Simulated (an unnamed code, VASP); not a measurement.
# Bi2Se3 (Paraguanajuatite): VASP beside the unnamed code, part 2 of 3

Wanted: the spread between two codes on one cell, functional and k mesh. The cell is taken from a series of VASP runs on this material, whose earlier steps may have relaxed, scaled or displaced it; both programs get it as it stands. Valence electrons are named where the data sets of a main pair hold unlike numbers.

VASP 6.6.1 and the unnamed code.

So far: Set-up; the unnamed code: band structure, PBEsol; VASP: band structure, PBEsol.

### Step 4. Differences

Known differences besides the potentials themselves: the data sets hold 78 valence electrons in the unnamed code (on its default PAW (the set named soft_2) files) and 48 in VASP; the cutoff is 420 eV in the unnamed code and 400 eV in VASP; the unnamed code makes its cores anew for this functional, VASP keeps those of its PBE data sets; VASP leaves aspherical gradient terms in its spheres out (LASPH is not set), the unnamed code keeps them. Total energies have different zeros and are not compared.

Both answers:

```csv
quantity,unnamed code,VASP,difference
pressure (GPa),-0.02,-0.01,-0.01
gap over the path points (eV),0.115,0.112,+0.003
```

Levels at points of the path, from each program's valence-band top (eV; 4 filled, then empty):

```csv
k (reciprocal lattice),unnamed code,VASP
0.000 0.000 0.000,-1.86 -1.24 -1.24 0.00 0.12 1.32 1.32,-1.86 -1.24 -1.24 0.00 0.11 1.31 1.31
0.133 0.000 0.000,-1.40 -1.37 -1.00 -0.81 1.15 1.77 1.85,-1.40 -1.37 -1.00 -0.81 1.15 1.76 1.84
0.300 0.000 0.000,-2.29 -1.35 -1.27 -0.58 1.02 2.03 2.12,-2.29 -1.34 -1.27 -0.58 1.01 2.03 2.11
0.467 0.000 0.000,-3.02 -2.22 -1.27 -0.58 0.76 1.82 2.90,-3.02 -2.22 -1.26 -0.58 0.76 1.82 2.89
0.500 0.035 -0.035,-2.70 -2.22 -1.60 -0.79 1.14 2.00 3.05,-2.70 -2.22 -1.60 -0.79 1.14 1.99 3.04
0.500 0.094 -0.094,-2.45 -2.26 -1.69 -1.39 2.25 2.54 3.10,-2.45 -2.26 -1.69 -1.39 2.25 2.54 3.10
0.500 0.153 -0.153,-2.85 -2.10 -1.22 -0.95 1.80 2.34 2.89,-2.85 -2.10 -1.22 -0.95 1.80 2.33 2.88
0.780 0.500 0.220,-2.38 -1.73 -1.05 -0.61 1.38 1.91 2.62,-2.38 -1.73 -1.05 -0.61 1.38 1.90 2.61
0.672 0.500 0.328,-1.74 -1.73 -1.25 -1.06 1.88 2.19 2.46,-1.73 -1.73 -1.25 -1.06 1.88 2.19 2.46
0.565 0.500 0.435,-1.55 -1.53 -0.70 -0.39 0.96 1.08 1.69,-1.55 -1.53 -0.71 -0.39 0.96 1.08 1.69
```

The largest component of a force difference here is 17 meV/Å. Among the levels compared at these points, filled levels agree within 11 meV and empty ones within 9 meV. The unnamed code's pressure holds a Pulay correction of 0.02 GPa; VASP's holds none.

### Step 5. VASP: electric field gradients, PBEsol

Field gradients test the density near the nuclei, where the PAW reconstruction matters most.

File INCAR:

```
SYSTEM = Bi2Se3
PREC = Accurate
ENCUT = 400
EDIFF = 1E-07
NELM = 100
ISMEAR = 0
SIGMA = 0.05
LREAL = .FALSE.
ALGO = Normal
GGA = PS
NBANDS = 30
LORBIT = 11
LWAVE = .FALSE.
LCHARG = .FALSE.
KPAR = 4
LEFG = .TRUE.
LASPH = .TRUE.
```

File POSCAR:

```
Bi2Se3
1.0
    2.0646299843      1.1920146772      9.5190895912
   -2.0646299843      1.1920146772      9.5190895912
    0.0000000000     -2.3840293544      9.5190895912
Bi Se
2 3
Direct
    0.4002354386      0.4002354386      0.4002354386
    0.5997645614      0.5997645614      0.5997645614
    0.0000000000      0.0000000000      0.0000000000
    0.2113660863      0.2113660863      0.2113660863
    0.7886339137      0.7886339137      0.7886339137
```

File KPOINTS:

```
Automatic mesh
0
Gamma
6 6 6
0 0 0
```

PAW data sets: Bi_d and Se (PBE family, release 64).

Launch:

```console
$ mpirun -np 4 vasp_std
```

Numbers of over 12 decimals in the logs are rounded to 6 here.

Output:

```text
[banner, memory and clock lines left out]
running    4 mpi-ranks, on    1 nodes
[...]
[... a notice as in an earlier step ...]

 LDA part: xc-table for (Slater+PW92), standard interpolation
 POSCAR, INCAR and KPOINTS ok, starting setup
[...]
entering main loop
       N       E                     dE             d eps       ncg     rms          rms(c)
DAV:   1     0.428860995145E+03    0.42886E+03   -0.20099E+04  1920   0.139E+03
DAV:   2     0.267693447923E+02   -0.40209E+03   -0.38907E+03  2046   0.383E+02
DAV:   3    -0.208226156221E+02   -0.47592E+02   -0.45276E+02  2476   0.145E+02
DAV:   4    -0.227057043609E+02   -0.18831E+01   -0.18656E+01  2254   0.303E+01
[...]
DAV:  12    -0.220527021168E+02   -0.10971E-04   -0.28903E-05  2392   0.277E-02    0.696E-03
DAV:  13    -0.220527024625E+02   -0.34569E-06   -0.39732E-06  2474   0.166E-02    0.278E-03
DAV:  14    -0.220527024426E+02    0.19987E-07   -0.47983E-07  1844   0.429E-03
ion   1
[...]
0.0000000    -0.0000000    -0.0000000     2.3346394    -0.0000000     0.0000000
     0.0000499    -0.0000000    -0.0000000     2.3346162    -0.0000000     0.0000000
     0.0000687    -0.0000000    -0.0000000     2.3346093    -0.0000000     0.0000000
     0.0000946    -0.0000000    -0.0000000     2.3346019    -0.0000000     0.0000000
     0.0001302    -0.0000000    -0.0000000     2.3345962    -0.0000000     0.0000000

ion   5
     0.0000000    -0.0000000    -0.0000000    -0.1641509    -0.0000000     0.0000000
     0.0000499    -0.0000000    -0.0000000    -0.1641509    -0.0000000     0.0000000
     0.0000687    -0.0000000    -0.0000000    -0.1641509    -0.0000000     0.0000000
     0.0000946    -0.0000000    -0.0000000    -0.1641509    -0.0000000     0.0000000
     0.0001302    -0.0000000    -0.0000000    -0.1641509    -0.0000000     0.0000000

     0.0000000    -0.0000000    -0.0000000     2.3346394    -0.0000000     0.0000000
     0.0000499    -0.0000000    -0.0000000     2.3346162    -0.0000000     0.0000000
     0.0000687    -0.0000000    -0.0000000     2.3346093    -0.0000000     0.0000000
     0.0000946    -0.0000000    -0.0000000     2.3346019    -0.0000000     0.0000000
     0.0001302    -0.0000000    -0.0000000     2.3345962    -0.0000000     0.0000000

   1 F= -.22052702E+02 E0= -.22052666E+02  d E =-.733504E-04
```

From OUTCAR (step 5):

```text
  Total       -0.0024750     -0.0024750     -0.0197055      0.0000000     -0.0000000      0.0000000
  in kB       -0.0282111     -0.0282111     -0.2246094      0.0000000     -0.0000000      0.0000000
  external PRESSURE =      -0.0936772 kB  Pullay stress =       0.0000000 kB

 POSITION                                       TOTAL-FORCE (eV/Angst)
 -----------------------------------------------------------------------------------
      0.00000      0.00000     11.42963         0.000000     -0.000000      0.007583
      0.00000      0.00000     17.12764         0.000000      0.000000     -0.007583
      0.00000      0.00000      0.00000         0.000000     -0.000000     -0.000000
      0.00000      0.00000      6.03604         0.000000      0.000000     -0.008673
      0.00000      0.00000     22.52123         0.000000      0.000000      0.008673
 -----------------------------------------------------------------------------------
    total drift:                               -0.000000     -0.000000      0.000000

  FREE ENERGIE OF THE ION-ELECTRON SYSTEM (eV)
  ---------------------------------------------------
  free  energy   TOTEN  =       -22.0527024426 eV

  energy  without entropy=      -22.0526290922  energy(sigma->0) =      -22.05266577

[... 1 part as in an earlier step ...]

[... 2 further parts left out ...]
[key lines of the parts left out:]
E-fermi :   5.0146
```

The gap is read at the computed k points alone, so it is an upper bound if they miss the band edges.

### Step 6. The unnamed code: electric field gradients, PBEsol

The same cell, functional, mesh and smearing now go to the unnamed code, which takes its cutoff from its data sets.

The cell is taken from a series of VASP runs on this material, whose earlier steps may have relaxed, scaled or displaced it; both programs get it as it stands.

File input.yaml:

```yaml
crystal:
  lattice:
    - [2.0646299843, 1.1920146772, 9.5190895912]
    - [-2.0646299843, 1.1920146772, 9.5190895912]
    - [0.0, -2.3840293544, 9.5190895912]
  atoms:
    - { symbol: Bi, position: [0.4002354386, 0.4002354386, 0.4002354386] }
    - { symbol: Bi, position: [0.5997645614, 0.5997645614, 0.5997645614] }
    - { symbol: Se, position: [0.0, 0.0, 0.0] }
    - { symbol: Se, position: [0.2113660863, 0.2113660863, 0.2113660863] }
    - { symbol: Se, position: [0.7886339137, 0.7886339137, 0.7886339137] }
hamiltonian:
  xc: pbesol
  pseudopotentials: { kind: paw }
kpoints:
  mp_grid: { grid: [6, 6, 6] }
scf:
  occupations: { method: gaussian, width: 0.05 }
  n_extra_bands: 5
output:
  forces: true
  stress: true
  eigenvalues: true
  efg: {}
```

Launch:

```console
$ dft run input.yaml --threads 2 --pin off --max-ram 4608MiB --backend cpu --events-out ev --progress --plain --runs-dir out
```

Output:

```text
[...]
Bi: output.efg is read without spin–orbit coupling, which moves field gradients at and beside such atoms by some per cent and up to a factor of two; PAW files take it under magnetization.noncollinear and magnetization.spin_orbit
[...]
Crystal: 5 atoms, lattice volume = 140.563 Å³
[...]
k-point 0: bands = [... 35 lower, 7.2466, 7.8664, 7.8664, 9.1036, 9.2188, 10.4196, 10.4196, 11.1889, ... 1 higher]
  k-point 1: bands = [... 35 lower, 7.7404, 7.7600, 7.9597, 8.3969, 10.4287, 10.8138, 11.1170, 11.2635, ... 1 higher]
  k-point 2: bands = [... 35 lower, 6.6042, 7.5781, 7.8396, 8.5105, 10.0578, 11.0805, 11.3901, 12.1254, ... 1 higher]
  k-point 31: bands = [... 35 lower, 7.5409, 7.6537, 7.6537, 8.5557, 9.7305, 10.7387, 10.7387, 11.0980, ... 1 higher]
[key lines of the parts left out:]
SCF converged after 8 iterations
Free energy (F): -40758.518166 eV
Fermi energy:    9.161224 eV
P = ⅓ Tr σ = -0.0208 GPa (-0.208 kbar)
```

The job ended after 5.7 s (2 threads of Arm Neoverse V2, shared host; peak memory 0.55 GiB; 11 s of CPU time).

The run ends at a pressure of -0.02 GPa, with forces up to 0.019 eV/Å.

### Step 7. Side by side

What differs besides the data sets and the points named for the pairs above, as far as they apply: the unnamed code adds the response of the frozen cores to the gradients, VASP leaves it out; the data sets hold 78 valence electrons in the unnamed code (on its default PAW (the set named soft_2) files) and 48 in VASP. Total energies have different zeros and are not compared.

The two programs side by side:

```csv
quantity,unnamed code,VASP,difference
pressure (GPa),-0.02,-0.01,-0.01
gap on the k mesh (eV),0.115,0.113,+0.003
Vzz at Bi1 (V/Å²),-1.4,2.2,-3.6
Vzz at Bi2 (V/Å²),-1.4,2.2,-3.6
Vzz at Se3 (V/Å²),70.4,67.8,+2.6
Vzz at Se4 (V/Å²),-3.0,-3.1,+0.1
Vzz at Se5 (V/Å²),-3.0,-3.1,+0.1
```

The largest component of a force difference here is 17 meV/Å. A gap on the mesh is an upper bound, since the band edges may lie between its points; neither run holds spin-orbit coupling, which can move the band edges of a compound of Bi. The unnamed code's pressure holds a Pulay correction of 0.02 GPa; VASP's holds none.

### Step 8. VASP: band structure, PBEsol, spin-orbit coupling

The same path points are solved in both programs, so levels can be compared one by one.

File INCAR:

```
SYSTEM = Bi2Se3
PREC = Accurate
ENCUT = 400
EDIFF = 1E-06
NELM = 100
ISMEAR = 0
SIGMA = 0.05
LREAL = .FALSE.
ALGO = Normal
GGA = PS
LNONCOLLINEAR = .TRUE.
MAGMOM = 0 0 0 0 0 0 0 0 0 0 0 0 0 0 0
NBANDS = 60
GGA_COMPAT = .FALSE.
LASPH = .TRUE.
LSORBIT = .TRUE.
LORBIT = 11
LWAVE = .FALSE.
LCHARG = .FALSE.
KPAR = 4
```

POSCAR is that of step 5.

File KPOINTS:

```
Automatic mesh
0
Gamma
5 5 5
0 0 0
```

File KPOINTS_OPT:

```
Line mode
16
Line-mode
Reciprocal
  0.00000000   0.00000000   0.00000000 GAMMA
  0.50000000   0.00000000   0.00000000 L

  0.50000000   0.00000000   0.00000000 L
  0.50000000   0.17712063  -0.17712063 B1

  0.82287937   0.50000000   0.17712063 B
  0.50000000   0.50000000   0.50000000 Z

  0.50000000   0.50000000   0.50000000 Z
  0.00000000   0.00000000   0.00000000 GAMMA

  0.00000000   0.00000000   0.00000000 GAMMA
  0.33856032   0.00000000  -0.33856032 X

  0.66143968   0.33856032   0.00000000 Q
  0.50000000   0.50000000   0.00000000 F

  0.50000000   0.50000000   0.00000000 F
  0.66143968   0.66143968   0.17712063 P1

  0.66143968   0.66143968   0.17712063 P1
  0.50000000   0.50000000   0.50000000 Z

  0.50000000   0.00000000   0.00000000 L
  0.82287937   0.33856032   0.33856032 P
```

Launch:

```console
$ mpirun -np 4 vasp_ncl
```

Output:

```text
[... set-up lines as in an earlier step ...]
 entering main loop
       N       E                     dE             d eps       ncg     rms          rms(c)
DAV:   1     0.465044037068E+03    0.46504E+03   -0.19537E+04  2280   0.139E+03
DAV:   2     0.435811034732E+02   -0.42146E+03   -0.40490E+03  2384   0.392E+02
DAV:   3    -0.200589390144E+02   -0.63640E+02   -0.60886E+02  2796   0.172E+02
DAV:   4    -0.237719358188E+02   -0.37130E+01   -0.36283E+01  2680   0.426E+01
[...]
DAV:  12    -0.234042269965E+02   -0.20184E-04   -0.75908E-05  2468   0.429E-02    0.138E-02
DAV:  13    -0.234042280962E+02   -0.10997E-05   -0.13035E-05  2380   0.228E-02    0.321E-03
DAV:  14    -0.234042283178E+02   -0.22161E-06   -0.15849E-06  2048   0.874E-03
   1 F= -.23404228E+02 E0= -.23404228E+02  d E =-.760944E-07  mag=     0.0000    -0.0000    -0.0000
 Start KPOINTS_OPT (optional k-point list driver)
k-point batch [1-19\144]
       N       E                     dE             ncg
DAV:   1     0.202121601392E+04   -0.10195E+05     2280
DAV:   2    -0.598553811695E+04   -0.80068E+04     2384
DAV:   3    -0.719158954597E+04   -0.12061E+04     2756
DAV:   4    -0.726761556120E+04   -0.76026E+02     2732
[...]
DAV:   8    -0.727128442318E+04   -0.46002E-04     3180
DAV:   9    -0.727128442501E+04   -0.18385E-05     1908
DAV:  10    -0.727128442523E+04   -0.21397E-06     1620
[...]
k-point batch [134-144\144]
       N       E                     dE             ncg
DAV:   1     0.741987354862E+04   -0.12502E+05     1320
DAV:   2     0.277105674255E+04   -0.46488E+04     1416
DAV:   3     0.211764308231E+04   -0.65341E+03     1544
DAV:   4     0.207925989296E+04   -0.38383E+02     1584
DAV:   5     0.207747937904E+04   -0.17805E+01     1776
DAV:   6     0.207743206651E+04   -0.47313E-01     1856
DAV:   7     0.207743096282E+04   -0.11037E-02     1864
DAV:   8     0.207743093069E+04   -0.32130E-04     1952
DAV:   9     0.207743092974E+04   -0.94563E-06     1056
```

From OUTCAR (step 8):

```text
  Total        0.2520292      0.2520292      0.1119895      0.0000000      0.0000000      0.0000000
  in kB        2.8727048      2.8727048      1.2764900      0.0000000      0.0000000      0.0000000
  external PRESSURE =       2.3406332 kB  Pullay stress =       0.0000000 kB

 POSITION                                       TOTAL-FORCE (eV/Angst)
 -----------------------------------------------------------------------------------
      0.00000      0.00000     11.42963         0.000000     -0.000000     -0.059351
      0.00000      0.00000     17.12764         0.000000     -0.000000      0.059351
      0.00000      0.00000      0.00000         0.000000      0.000000      0.000000
      0.00000      0.00000      6.03604         0.000000      0.000000     -0.122159
      0.00000      0.00000     22.52123         0.000000     -0.000000      0.122159
 -----------------------------------------------------------------------------------
    total drift:                               -0.000000     -0.000000      0.000000

  FREE ENERGIE OF THE ION-ELECTRON SYSTEM (eV)
  ---------------------------------------------------
  free  energy   TOTEN  =       -23.4042283178 eV

  energy  without entropy=      -23.4042282417  energy(sigma->0) =      -23.40422828

 magnetization (x)
# of ion       s       p       d       tot
------------------------------------------
    1       -0.000  -0.000   0.000  -0.000
    2        0.000  -0.000   0.000  -0.000
    3        0.000   0.000   0.000   0.000
    4       -0.000   0.000   0.000  -0.000
    5       -0.000   0.000   0.000  -0.000
--------------------------------------------------
tot         -0.000  -0.000   0.000  -0.000

 magnetization (y)
# of ion       s       p       d       tot
------------------------------------------
    1        0.000   0.000   0.000   0.000
    2       -0.000   0.000   0.000  -0.000
    3       -0.000  -0.000   0.000  -0.000
    4        0.000  -0.000  -0.000  -0.000
    5       -0.000  -0.000   0.000  -0.000
--------------------------------------------------
tot         -0.000  -0.000   0.000  -0.000

 magnetization (z)
# of ion       s       p       d       tot
------------------------------------------
    1        0.000   0.000   0.000   0.000
    2        0.000   0.000   0.000   0.000
    3        0.000   0.000   0.000   0.000
    4        0.000   0.000   0.000   0.000
    5        0.000   0.000   0.000   0.000
--------------------------------------------------
tot          0.000   0.000   0.000   0.000

[... 1 part as in an earlier step ...]

[... 2 further parts left out ...]
[key lines of the parts left out:]
E-fermi :   4.7884
```

VASP adds spin-orbit coupling inside the spheres on scalar-relativistic partial waves, which describe the 6p1/2 states imperfectly, so such gaps can be off by a tenth of an eV or more.

(Continued in part 3 of 3.)

[Lines on the potential files, build, host, timing and source positions are cut from VASP's logs without a mark.]

[Logs are printed without paths, hosts, clocks, repeated set-up lines and the standing remarks that a program may print on its own settings, such as how far it seeks lower states.]

[Hosts, paths, dates, database ids (printed as entryN), source tags and the programs' standing remarks are cut or masked in the printed files.]

[VASP runs that did not converge can be left out without a line of their own.]
